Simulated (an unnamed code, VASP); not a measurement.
## SiTe2 in two plane-wave programs

Aim: how closely do two programs agree when they are given the same cell, functional and k mesh? The cell is taken from a series of runs on this material, whose earlier steps may have relaxed, scaled, displaced or heated it; both programs get it as it stands.

Main program and level: unnamed code; plane waves, with VASP 6.6.1 beside it; PBEsol.

## 1. Starting point

The cell holds 3 atoms: 1 Si and 2 Te. Cell: a = 3.777 Å, b = 3.777 Å, c = 30.424 Å, α = 90.0°, β = 90.0°, γ = 120.0°. Vacuum lies along c.

Structure file:

```xyz
3
Lattice="3.7770 0.0000 0.0000 -1.8885 3.2710 0.0000 0.0000 0.0000 30.4240" Properties=species:S:1:pos:R:3
Si    0.0000    0.0000   10.0000
Te    0.0000    2.1807   11.6074
Te    1.8885    1.0903    8.3926
```

## 2. VASP: zone-centre phonons, PBEsol

Second derivatives magnify differences that forces hide, and they need a tight electronic threshold.

Lines of VASP's logs that name or quote its potential files are left out.

INCAR reads:

```
SYSTEM = SiTe2
PREC = Accurate
ENCUT = 500
EDIFF = 1E-08
NELM = 120
ISMEAR = 1
SIGMA = 0.2
LREAL = .FALSE.
ALGO = Normal
GGA = PS
NBANDS = 14
LORBIT = 11
LWAVE = .FALSE.
LCHARG = .FALSE.
ISIF = 2
LDIPOL = .TRUE.
IDIPOL = 3
DIPOL = 0.5 0.5 0.329
LVHAR = .TRUE.
IBRION = 8
LASPH = .TRUE.
GGA_COMPAT = .FALSE.
NELMDL = -8
KPAR = 2
```

POSCAR reads:

```
SiTe2
1.0
    3.7770019493      0.0000000000      0.0000000000
   -1.8885009747      3.2709796383      0.0000000000
    0.0000000000      0.0000000000     30.4240000000
Si Te
1 2
Direct
    0.0000000000      0.0000000000      0.3286878780
    0.3333333333      0.6666666667      0.3815202449
    0.6666666667      0.3333333333      0.2758555111
```

KPOINTS reads:

```
Automatic mesh
0
Gamma
15 15 1
0 0 0
```

PAW data sets: Si and Te (PBE family, release 64).

Launch:

```bash
$ mpirun -np 2 vasp_std
```

Numbers of over 12 decimals in the logs are rounded to 6 here.

The program printed:

```text
[banner, memory and clock lines left out]
running    2 mpi-ranks, on    1 nodes
 distrk:  each k-point on    1 cores,    2 groups
 distr:  one band on    1 cores,    1 groups

 POSCAR found type information on POSCAR SiTe
 POSCAR found :  2 types and       3 ions
|                                                                             |
|               ----> ADVICE to this user running VASP <----                  |
|                                                                             |
|     You enforced a specific xc type in the INCAR file but a different       |
|     [... a line on the potential file left out ...]
|     I HOPE YOU KNOW WHAT YOU ARE DOING!                                     |
|                                                                             |

 LDA part: xc-table for (Slater+PW92), standard interpolation
 POSCAR, INCAR and KPOINTS ok, starting setup
 FFT: planning ... GRIDC
 FFT: planning ... GRID_SOFT
 FFT: planning ... GRID
 WAVECAR not read
 entering main loop
       N       E                     dE             d eps       ncg     rms          rms(c)
DAV:   1     0.105187234692E+03    0.10519E+03   -0.42873E+03   756   0.733E+02
DAV:   2    -0.254508126451E+01   -0.10773E+03   -0.10137E+03  1330   0.124E+02
DAV:   3    -0.124731379720E+02   -0.99281E+01   -0.97306E+01  1020   0.481E+01
DAV:   4    -0.127572215929E+02   -0.28408E+00   -0.28309E+00   990   0.102E+01
DAV:   5    -0.127694988264E+02   -0.12277E-01   -0.12276E-01  1262   0.226E+00
DAV:   6    -0.127696239093E+02   -0.12508E-03   -0.12508E-03  1086   0.201E-01
DAV:   7    -0.127696292738E+02   -0.53645E-05   -0.53643E-05  1222   0.366E-02
DAV:   8    -0.127696293829E+02   -0.10911E-06   -0.10935E-06  1116   0.405E-03    0.927E+00
DAV:   9    -0.126859010203E+02    0.83728E-01   -0.65178E-02  1002   0.169E+00    0.510E+00
DAV:  10    -0.126556843531E+02    0.30217E-01   -0.64128E-02  1002   0.144E+00    0.437E-01
DAV:  11    -0.126554192213E+02    0.26513E-03   -0.68976E-03   990   0.518E-01    0.305E-01
DAV:  12    -0.126553158112E+02    0.10341E-03   -0.70430E-04  1188   0.158E-01    0.155E-01
DAV:  13    -0.126550486825E+02    0.26713E-03   -0.53334E-04   990   0.128E-01    0.134E-01
DAV:  14    -0.126551506489E+02   -0.10197E-03   -0.63117E-05   930   0.501E-02    0.342E-02
[...]
DAV:  22    -0.126554738589E+02   -0.54509E-05   -0.17776E-07   924   0.121E-03    0.530E-04
DAV:  23    -0.126554752700E+02   -0.14110E-05   -0.14968E-08   952   0.444E-04    0.334E-04
DAV:  24    -0.126554768666E+02   -0.15966E-05   -0.22008E-08   884   0.405E-04    0.256E-04
DAV:  25    -0.126554772684E+02   -0.40184E-06   -0.59243E-10   786   0.125E-04    0.179E-04
DAV:  26    -0.126554776257E+02   -0.35721E-06   -0.25882E-09   740   0.172E-04    0.131E-04
DAV:  27    -0.126554776862E+02   -0.60549E-07    0.39066E-10   750   0.687E-05    0.560E-05
DAV:  28    -0.126554777030E+02   -0.16784E-07    0.68286E-10   708   0.339E-05    0.440E-05
DAV:  29    -0.126554777083E+02   -0.53219E-08    0.75764E-10   696   0.237E-05
   1 F= -.12655478E+02 E0= -.12655361E+02  d E =-.351561E-03
 Linear response reoptimize wavefunctions to high precision
DAV:   1    -0.126554777086E+02   -0.30946E-09    0.77979E-10   750   0.103E-05
DAV:   2    -0.126554777087E+02   -0.53660E-10    0.79421E-10   738   0.523E-06
 Linear response DOF=           4
 Linear response progress:
  Degree of freedom:   1/  4
       N       E                     dE             d eps       ncg     rms          rms(c)
RMM:   1    -0.190106124265E-01   -0.19011E-01    0.12995E-02  4380   0.843E-01
RMM:   2    -0.165148578217E-01    0.24958E-02   -0.14402E-03  2893   0.214E-01    0.966E-02
RMM:   3    -0.165448325468E-01   -0.29975E-04   -0.69621E-05  2891   0.520E-02    0.547E-02
RMM:   4    -0.166098936454E-01   -0.65061E-04   -0.25971E-05  2902   0.271E-02    0.518E-03
RMM:   5    -0.166004442148E-01    0.94494E-05   -0.12562E-06  3091   0.698E-03    0.222E-03
RMM:   6    -0.165923695080E-01    0.80747E-05   -0.18518E-07  3132   0.220E-03    0.822E-04
RMM:   7    -0.165930981660E-01   -0.72866E-06   -0.14265E-08  3075   0.780E-04    0.269E-04
RMM:   8    -0.165936841640E-01   -0.58600E-06   -0.25794E-09  3221   0.216E-04    0.562E-05
RMM:   9    -0.165937726043E-01   -0.88440E-07    0.11462E-09  3009   0.116E-04    0.381E-05
RMM:  10    -0.165937750982E-01   -0.24939E-08    0.55977E-10  3356   0.316E-05    0.488E-06
 first order change of Fermi-energy  -0.17753E-03
 force on displaced ion       1 direction 1 :  -3.940   0.000   0.000
 Linear response progress:
  Degree of freedom:   2/  4
       N       E                     dE             d eps       ncg     rms          rms(c)
RMM:   1    -0.330821653928E-01   -0.33082E-01    0.16182E-02  1839   0.874E-01
RMM:   2    -0.309639649565E-01    0.21182E-02   -0.16933E-03  1290   0.229E-01    0.223E-01
RMM:   3    -0.286342959820E-01    0.23297E-02   -0.47955E-03  1515   0.192E-01    0.151E-01
RMM:   4    -0.275114291134E-01    0.11229E-02   -0.57528E-04  1254   0.887E-02    0.613E-02
RMM:   5    -0.275171247633E-01   -0.56956E-05   -0.10057E-04  1285   0.446E-02    0.222E-02
RMM:   6    -0.275368742829E-01   -0.19750E-04   -0.31223E-06  1332   0.104E-02    0.176E-02
RMM:   7    -0.275863301584E-01   -0.49456E-04   -0.47461E-06  1385   0.101E-02    0.542E-03
RMM:   8    -0.275858372266E-01    0.49293E-06   -0.20523E-07  1357   0.230E-03    0.197E-03
RMM:   9    -0.276011221181E-01   -0.15285E-04   -0.10951E-06  1367   0.367E-03    0.104E-03
RMM:  10    -0.276055441179E-01   -0.44220E-05   -0.11227E-07  1408   0.111E-03    0.779E-04
RMM:  11    -0.276102945564E-01   -0.47504E-05   -0.25318E-07  1380   0.130E-03    0.427E-04
RMM:  12    -0.276103424336E-01   -0.47877E-07   -0.33581E-08  1435   0.470E-04    0.203E-04
RMM:  13    -0.276101655163E-01    0.17692E-06   -0.21030E-08  1414   0.445E-04    0.944E-05
RMM:  14    -0.276100645419E-01    0.10097E-06    0.37559E-08  1481   0.291E-04    0.341E-05
RMM:  15    -0.276096890150E-01    0.37553E-06    0.26236E-08  1473   0.215E-04    0.256E-05
RMM:  16    -0.276090301776E-01    0.65884E-06   -0.27986E-09  1486   0.136E-04    0.208E-05
RMM:  17    -0.276088758606E-01    0.15432E-06    0.50676E-11  1462   0.397E-05    0.830E-06
RMM:  18    -0.276087271325E-01    0.14873E-06   -0.10349E-08  1383   0.215E-05    0.409E-06
RMM:  19    -0.276086907965E-01    0.36336E-07   -0.58323E-09  1281   0.836E-06    0.145E-06
RMM:  20    -0.276086857501E-01    0.50464E-08   -0.15393E-09  1226   0.557E-06    0.171E-06
 first order change of Fermi-energy   0.25922E-01
 force on displaced ion       1 direction 3 :   0.000   0.000  -4.996
 Linear response progress:
  Degree of freedom:   3/  4
       N       E                     dE             d eps       ncg     rms          rms(c)
RMM:   1    -0.412202913300E-01   -0.41220E-01    0.35388E-02  7606   0.105E+00
RMM:   2    -0.408225695933E-01    0.39772E-03   -0.21063E-03  5146   0.283E-01    0.712E-02
RMM:   3    -0.408825409880E-01   -0.59971E-04   -0.13279E-04  5146   0.691E-02    0.511E-02
RMM:   4    -0.409518990469E-01   -0.69358E-04   -0.21632E-05  5274   0.278E-02    0.147E-02
RMM:   5    -0.409773731468E-01   -0.25474E-04   -0.18700E-06  5498   0.897E-03    0.360E-03
RMM:   6    -0.409724678916E-01    0.49053E-05   -0.21927E-07  5570   0.264E-03    0.553E-04
RMM:   7    -0.409714634739E-01    0.10044E-05   -0.48525E-08  5863   0.774E-04    0.257E-04
RMM:   8    -0.409718271160E-01   -0.36364E-06   -0.20606E-08  5736   0.299E-04    0.881E-05
RMM:   9    -0.409720492013E-01   -0.22209E-06    0.41156E-08  5791   0.128E-04    0.250E-05
RMM:  10    -0.409720189027E-01    0.30299E-07    0.33605E-08  5830   0.517E-05    0.874E-06
RMM:  11    -0.409720282120E-01   -0.93093E-08    0.29645E-09  5773   0.210E-05    0.557E-06
 first order change of Fermi-energy  -0.20251E-05
 force on displaced ion       2 direction 1 :  -2.556   0.002   0.002
 Linear response progress:
  Degree of freedom:   4/  4
       N       E                     dE             d eps       ncg     rms          rms(c)
RMM:   1    -0.869555165089E-01   -0.86956E-01    0.10999E-01  2150   0.141E+00
RMM:   2    -0.767215330537E-01    0.10234E-01   -0.63478E-03  1346   0.505E-01    0.198E-01
RMM:   3    -0.739684826055E-01    0.27531E-02   -0.70287E-03  1509   0.266E-01    0.156E-01
RMM:   4    -0.724532145994E-01    0.15153E-02   -0.69934E-04  1252   0.108E-01    0.614E-02
RMM:   5    -0.724325914091E-01    0.20623E-04   -0.13814E-04  1309   0.486E-02    0.229E-02
RMM:   6    -0.725070225064E-01   -0.74431E-04   -0.78431E-06  1357   0.139E-02    0.156E-02
RMM:   7    -0.726292517029E-01   -0.12223E-03   -0.79419E-06  1399   0.115E-02    0.310E-03
RMM:   8    -0.726378924633E-01   -0.86408E-05   -0.60396E-07  1388   0.315E-03    0.198E-03
RMM:   9    -0.727012661297E-01   -0.63374E-04   -0.18632E-06  1352   0.461E-03    0.845E-04
RMM:  10    -0.727164458393E-01   -0.15180E-04   -0.32368E-07  1389   0.163E-03    0.592E-04
RMM:  11    -0.727361704997E-01   -0.19725E-04   -0.10357E-06  1383   0.256E-03    0.314E-04
RMM:  12    -0.727362303740E-01   -0.59874E-07   -0.98943E-08  1433   0.505E-04    0.271E-04
RMM:  13    -0.727378287828E-01   -0.15984E-05   -0.37157E-07  1458   0.102E-03    0.185E-04
RMM:  14    -0.727375740947E-01    0.25469E-06   -0.38804E-07  1468   0.546E-04    0.967E-05
RMM:  15    -0.727356921960E-01    0.18819E-05   -0.34365E-07  1476   0.513E-04    0.984E-05
RMM:  16    -0.727353845003E-01    0.30770E-06   -0.38793E-07  1467   0.110E-04    0.413E-05
RMM:  17    -0.727343628552E-01    0.10216E-05    0.55173E-10  1464   0.110E-04    0.150E-05
RMM:  18    -0.727342396530E-01    0.12320E-06   -0.28644E-08  1444   0.324E-05    0.825E-06
RMM:  19    -0.727340967395E-01    0.14291E-06   -0.13729E-08  1418   0.230E-05    0.321E-06
RMM:  20    -0.727340924741E-01    0.42654E-08   -0.10839E-08  1364   0.117E-05    0.357E-06
 first order change of Fermi-energy   0.10277E+01
 force on displaced ion       2 direction 3 :   0.000   0.000 -10.126
 Linear response finished
```

Hardware: 2 MPI ranks of Intel Xeon Platinum 8259CL at 2.50GHz (Skylake/Cascade Lake), shared host.

From OUTCAR (step 2):

```text
ion  position               nearest neighbor table
   1  0.000  0.000  0.329-   3 2.71   2 2.71   3 2.71   2 2.71   3 2.71   2 2.71
   2  0.333  0.667  0.382-   1 2.71   1 2.71   1 2.71
   3  0.667  0.333  0.276-   1 2.71   1 2.71   1 2.71

  LATTYP: Found a hexagonal cell.
 ALAT       =     3.7770019493
 C/A-ratio  =     8.0550660043

 Subroutine GETGRP returns: Found 12 space group operations
 (whereof  6 operations were pure point group operations)

The static configuration has the point symmetry C_3v.
 The point group associated with its full space group is D_3d.

 Found     27 irreducible k-points:

   k-points           NKPTS =     27   k-points in BZ     NKDIM =     27   number of bands    NBANDS=     14

   dimension x,y,z NGX =    28 NGY =   28 NGZ =  224
   dimension x,y,z NGXF=    56 NGYF=   56 NGZF=  448

   ENCUT  =  500.0 eV  36.75 Ry    6.06 a.u.   6.89  6.89 55.47*2*pi/ulx,y,z

   NELECT =      16.0000    total number of electrons

 k-points in reciprocal lattice and weights: Automatic mesh
   0.00000000  0.00000000  0.00000000       0.004
   0.06666667 -0.00000000  0.00000000       0.027
   0.13333333 -0.00000000  0.00000000       0.027
   0.20000000  0.00000000  0.00000000       0.027
   0.26666667 -0.00000000  0.00000000       0.027
   0.33333333 -0.00000000  0.00000000       0.027
   0.40000000  0.00000000  0.00000000       0.027
   0.46666667 -0.00000000  0.00000000       0.027
   0.06666667  0.06666667  0.00000000       0.027
[...]
0.33333333  0.26666667  0.00000000       0.053
   0.33333333  0.33333333  0.00000000       0.009

 dipolmoment           0.000000      0.000000     -0.000000 electrons x Angstroem

 average (electrostatic) potential at core
       1 -92.3152       2 -96.5043       3 -96.5043

  Total       -0.6523166     -0.6523166      0.1050245      0.0000000      0.0000000      0.0000000
  in kB       -2.7805303     -2.7805303      0.4476721      0.0000000      0.0000000      0.0000000
  external PRESSURE =      -1.7044629 kB  Pullay stress =       0.0000000 kB

  energy-cutoff  :      500.00
  volume of cell :      375.87
      direct lattice vectors                 reciprocal lattice vectors
     3.777001949  0.000000000  0.000000000     0.264760255  0.152859405  0.000000000
    -1.888500975  3.270979638  0.000000000     0.000000000  0.305718809  0.000000000
     0.000000000  0.000000000 30.424000000     0.000000000  0.000000000  0.032868788

 POSITION                                       TOTAL-FORCE (eV/Angst)
 -----------------------------------------------------------------------------------
      0.00000      0.00000     10.00000        -0.000000      0.000000      0.000000
     -0.00000      2.18065     11.60737         0.000000     -0.000000      0.033889
      1.88850      1.09033      8.39263        -0.000000     -0.000000     -0.033889
 -----------------------------------------------------------------------------------
    total drift:                               -0.000000      0.000000     -0.000006

 Eigenvectors and eigenvalues of the dynamical matrix
 ----------------------------------------------------

   1 f  =    8.358126 THz    52.515657 2PiTHz  278.797088 cm-1    34.566418 meV
             X         Y         Z           dx          dy          dz
      0.000000  0.000000 10.000000     0.000000    0.000000    0.810312
     -0.000000  2.180653 11.607372    -0.000000   -0.000000   -0.414363
      1.888501  1.090327  8.392628    -0.000000   -0.000000   -0.414363

   2 f  =    6.170523 THz    38.770539 2PiTHz  205.826491 cm-1    25.519221 meV
             X         Y         Z           dx          dy          dz
      0.000000  0.000000 10.000000    -0.312866    0.895884    0.000000
     -0.000000  2.180653 11.607372     0.073541   -0.210583   -0.000000
      1.888501  1.090327  8.392628     0.073541   -0.210583    0.000000

   3 f  =    6.170523 THz    38.770539 2PiTHz  205.826491 cm-1    25.519221 meV
             X         Y         Z           dx          dy          dz
      0.000000  0.000000 10.000000     0.895884    0.312866    0.000000
     -0.000000  2.180653 11.607372    -0.210583   -0.073541   -0.000000
      1.888501  1.090327  8.392628    -0.210583   -0.073541    0.000000

   4 f  =    4.401312 THz    27.654261 2PiTHz  146.811976 cm-1    18.202357 meV
             X         Y         Z           dx          dy          dz
      0.000000  0.000000 10.000000    -0.000000   -0.000000   -0.000000
     -0.000000  2.180653 11.607372     0.000000    0.000000   -0.707107
      1.888501  1.090327  8.392628    -0.000000   -0.000000    0.707107

   5 f  =    2.449745 THz    15.392201 2PiTHz   81.714692 cm-1    10.131326 meV
             X         Y         Z           dx          dy          dz
      0.000000  0.000000 10.000000     0.000000   -0.000000    0.000000
     -0.000000  2.180653 11.607372    -0.233137    0.667568    0.000000
      1.888501  1.090327  8.392628     0.233137   -0.667568    0.000000

   6 f  =    2.449745 THz    15.392201 2PiTHz   81.714692 cm-1    10.131326 meV
             X         Y         Z           dx          dy          dz
      0.000000  0.000000 10.000000    -0.000000   -0.000000    0.000000
     -0.000000  2.180653 11.607372     0.667568    0.233137    0.000000
      1.888501  1.090327  8.392628    -0.667568   -0.233137   -0.000000

   7 f/i=    0.003780 THz     0.023749 2PiTHz    0.126080 cm-1     0.015632 meV
             X         Y         Z           dx          dy          dz
      0.000000  0.000000 10.000000    -0.309937   -0.058702    0.000000
     -0.000000  2.180653 11.607372    -0.659283   -0.124868    0.000000
      1.888501  1.090327  8.392628    -0.659283   -0.124868   -0.000000

   8 f/i=    0.003780 THz     0.023749 2PiTHz    0.126080 cm-1     0.015632 meV
             X         Y         Z           dx          dy          dz
      0.000000  0.000000 10.000000     0.058702   -0.309937    0.000000
     -0.000000  2.180653 11.607372     0.124868   -0.659283    0.000000
      1.888501  1.090327  8.392628     0.124868   -0.659283    0.000000

   9 f/i=    2.638647 THz    16.579109 2PiTHz   88.015796 cm-1    10.912563 meV
             X         Y         Z           dx          dy          dz
      0.000000  0.000000 10.000000    -0.000000    0.000000    0.585998
     -0.000000  2.180653 11.607372    -0.000000    0.000000    0.572977
      1.888501  1.090327  8.392628    -0.000000    0.000000    0.572977

 ELASTIC MODULI CONTR FROM IONIC RELAXATION (kBar)
 Direction    XX          YY          ZZ          XY          YZ          ZX
 --------------------------------------------------------------------------------
 XX         -21.8211    -12.5157    -61.3471      0.0000     11.9883     -0.0000
 YY         -12.5157    -21.8211    -61.3471      0.0000    -11.9883      0.0000
 ZZ         -61.3471    -61.3471   -219.2087      0.0000     -0.0000      0.0000
 XY           0.0000      0.0000      0.0000     -4.6527      0.0000     20.2042
 YZ          11.9883    -11.9883     -0.0000      0.0000    -30.8895      0.0000
 ZX          -0.0000      0.0000      0.0000     20.2042      0.0000    -87.7363
 --------------------------------------------------------------------------------

 vacuum level on the upper side and lower side of the slab         2.443         2.443
```

Energies printed during the response cycles are not total energies of the cell. The PAW data sets were made with PBE, which is usual practice but a small mismatch for other functionals.

## Going back: the dipole correction in a response run

The input of VASP's phonon run in step 2 combines linear response (IBRION = 8) with the dipole correction (LDIPOL). VASP doesn't warn of that, but in this version the combination can spoil the modes that move atoms along the normal. The modes show it: a free slab can be moved in any direction at no cost, so three of them must be zero, yet only two lie within 10 cm⁻¹ of zero.

The rerun leaves the dipole correction out. Changes to INCAR:

```diff
-LDIPOL = .TRUE.
-IDIPOL = 3
-DIPOL = 0.5 0.5 0.329
-LVHAR = .TRUE.
-KPAR = 2
+KPAR = 8
```

KPAR shares the k points among the ranks. The runs of the test:

| run | LDIPOL |
| --- | --- |
| first run | on |
| rerun | off |
| finite displacements | on |

The modes in cm⁻¹, with imaginary ones negative and each column sorted, so that a row need not be the same vibration throughout:

| no. | first run | rerun | finite displacements |
| --- | --- | --- | --- |
| 1 | -88.0 | -0.1 | 0.0 |
| 2 | -0.1 | -0.1 | 0.0 |
| 3 | -0.1 | 0.0 | 0.0 |
| 4 | 81.7 | 81.7 | 81.8 |
| 5 | 81.7 | 81.7 | 81.8 |
| 6 | 146.8 | 146.8 | 146.8 |
| 7 | 205.8 | 205.8 | 205.7 |
| 8 | 205.8 | 205.8 | 205.7 |
| 9 | 278.8 | 307.7 | 307.8 |

Finite displacements (IBRION = 6) are an independent check, and do work with the dipole correction. Row by row, the rerun and that check differ by at most 0.2 cm⁻¹. Differences are taken before rounding. The first run was on 2 MPI ranks of Intel Xeon Platinum 8259CL at 2.50GHz (Skylake/Cascade Lake), shared host. The new runs used another build of VASP 6.6.1, on 8 MPI ranks of AMD EPYC (Zen 4) in a virtual machine, shared host.

Row by row, the first run and the rerun differ most at no. 1 (-88.0 against -0.1 cm⁻¹) and no. 9 (278.8 against 307.7 cm⁻¹). These values supersede the first ones. Other numbers and conclusions above still rest on the first settings, and may be off too.

(Part 1 of 2 ends here.)

[Lines on the potential files, build, host, timing and source positions are cut from VASP's logs without a mark.]

[Logs are printed without paths, hosts, clocks, repeated set-up lines and the standing remarks that a program may print on its own settings, such as how far it seeks lower states.]

[Hosts, paths, dates, database ids (printed as entryN), source tags and the programs' standing remarks are cut or masked in the printed files.]

[VASP runs that did not converge can be left out without a line of their own.]
